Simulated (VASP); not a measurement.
Here is a VASP 6.6.1 calculation.

INCAR

```
SYSTEM = InP
PREC = Accurate
ENCUT = 520
EDIFF = 1E-8
ISMEAR = 0
SIGMA = 0.01
LREAL = .False.
LASPH = .True.
NELM = 100
ALGO = Normal
ISIF = 2
LWAVE = .False.
LCHARG = .False.
METAGGA = R2SCAN
LMIXTAU = .True.
LCALCEPS = .True.
```

KPOINTS

```
regular mesh
0
Gamma
  6 6 6
  0 0 0
```

File POSCAR:

```
InP
1.0
    0.0000000000      2.8947118821      2.8947118821
    2.8947118821      0.0000000000      2.8947118821
    2.8947118821      2.8947118821      0.0000000000
In P
1 1
Direct
    0.0000000000      0.0000000000      0.0000000000
    0.2500000000      0.2500000000      0.2500000000
```

Potentials or basis: VASP PAW PBE potentials, release 64 (In_d, P).

The run is started by

```sh
$ cat potpaw_PBE.64/In_d/POTCAR potpaw_PBE.64/P/POTCAR > POTCAR
$ mpirun -np 1 vasp_std > vasp.out
```

Question: Estimate the electronic dielectric tensor (diagonal).

Answer: 8.78.

Question: Predict the Born charges (mean of the diagonal).

Answer: In +2.49; P -2.49 e.

Question: Estimate the band gap on the k mesh.

Answer: 1.38 eV.

Born effective charge tensors (e):
atom 1, In
```
2.49 0.00 0.00
0.00 2.49 0.00
0.00 0.00 2.49
```
atom 2, P
```
-2.49  0.00  0.00
 0.00 -2.49  0.00
 0.00  0.00 -2.49
```

Caveat: the cell differs from its parent crystal (strain -2.0%); spin-orbit coupling is left out, which moves the levels of the heavy elements.

The VASP run behind this (2 atoms in its input) took 23 min on one MPI rank of Intel Xeon 6975P-C (Granite Rapids). The host was shared with other jobs.

Follow-up:

The output of the VASP run above holds a warning:

```
One or more components of EFIELD_PEAD are too large for comfort. In
all probability, you are too near to the onset of Zener tunneling.
Possible SOLUTIONS:
) Choose a smaller electric field.
) Use a less dense grid of k-points.
```

The finite field is too strong for this gap and k mesh. Near the onset of Zener tunnelling the polarised state is no longer stable, and the response needn't be linear. A weaker field also needs a tight EDIFF, as the signal shrinks with it.

The run was repeated with this line in the INCAR, and nothing else changed:

```
EFIELD_PEAD = 0.002 0.002 0.002
```

The warning no longer appears.

|  | first run | second run |
| --- | --- | --- |
| electronic dielectric constant, mean of the diagonal | 8.78 | 8.73 |
| largest Born charge in size, mean of the diagonal (e) | 2.49 | 2.50 |

Here the values hardly move, which could only be known by checking.

Both runs used VASP 6.6.1, the later one in a build with local bug fixes. The second took 13 min on one core of an Intel Xeon Platinum 8259CL, on a shared host.
